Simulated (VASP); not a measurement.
Input of a VASP 6.6.1 run:

The input INCAR:

```
SYSTEM = MgI2
PREC = Accurate
ENCUT = 520
EDIFF = 1E-8
ISMEAR = 0
SIGMA = 0.01
LREAL = .False.
LASPH = .True.
NELM = 60
ALGO = Normal
ISIF = 2
LWAVE = .False.
LCHARG = .True.
LDIPOL = .True.
IDIPOL = 3
DIPOL = 0.5 0.5 0.301
GGA = PE
NBANDS = 15
IBRION = 8
NSW = 1
```

File KPOINTS:

```
Automatic mesh
0
Gamma
  6 6 1
  0 0 0
```

Contents of POSCAR:

```
MgI2
1.0
    4.3968709244      0.0000000000      0.0000000000
    0.0000000000      4.3968709244      0.0000000000
    0.0000000000      0.0000000000     29.9345180000
Mg I
1 2
Direct
    0.5000000000      0.5000000000      0.3006560000
    0.0000000000      0.5000000000      0.3569144465
    0.5000000000      0.0000000000      0.2443975535
```

Potentials or basis: VASP PAW PBE potentials, release 64 (Mg, I).

The run is started by

```sh
$ cat potpaw_PBE.64/Mg/POTCAR potpaw_PBE.64/I/POTCAR > POTCAR
$ mpirun -np 1 vasp_std > vasp.out
```

Q: What does it give for the highest phonon frequency at Γ, LO-TO splitting left out?

A: 315 cm⁻¹.

Q: Predict the most unstable mode.

A: 128i cm⁻¹.

Phonon frequencies in cm⁻¹ (negative: imaginary):
```
              q point                    frequencies
(0.000, 0.000, 0.000)  -128 0 0 39 39 94 207 207 315
```

Caveat: some modes are imaginary.

Checking the settings:

There is a fault in the input of the VASP run above. The input combines linear response with the dipole correction (LDIPOL). VASP 6.6.1 accepts that, but its response along the slab's normal is then wrong, which can show as a false mode. The response step should run without the correction, or use finite differences.

The run was repeated with LDIPOL, IDIPOL and DIPOL removed from the response step, and nothing else changed.

|  | first run | second run |
| --- | --- | --- |
| lowest mode of the calculated cell (cm⁻¹) | -128 | 0 |
| highest mode of the calculated cell (cm⁻¹) | 315 | 304 |

A negative frequency stands for an imaginary one. With the change the lowest mode rises by 128 cm⁻¹ and the highest mode falls by 11 cm⁻¹ (3.5 %). As far as this setting goes, the second run's values are the better ones. The other settings and the input cell are as before, and weren't tested.

Both runs used VASP 6.6.1, the later one in a build with local bug fixes that don't change this comparison. The second took 21 min on one core of an Intel Xeon 6975P-C, on a shared host.
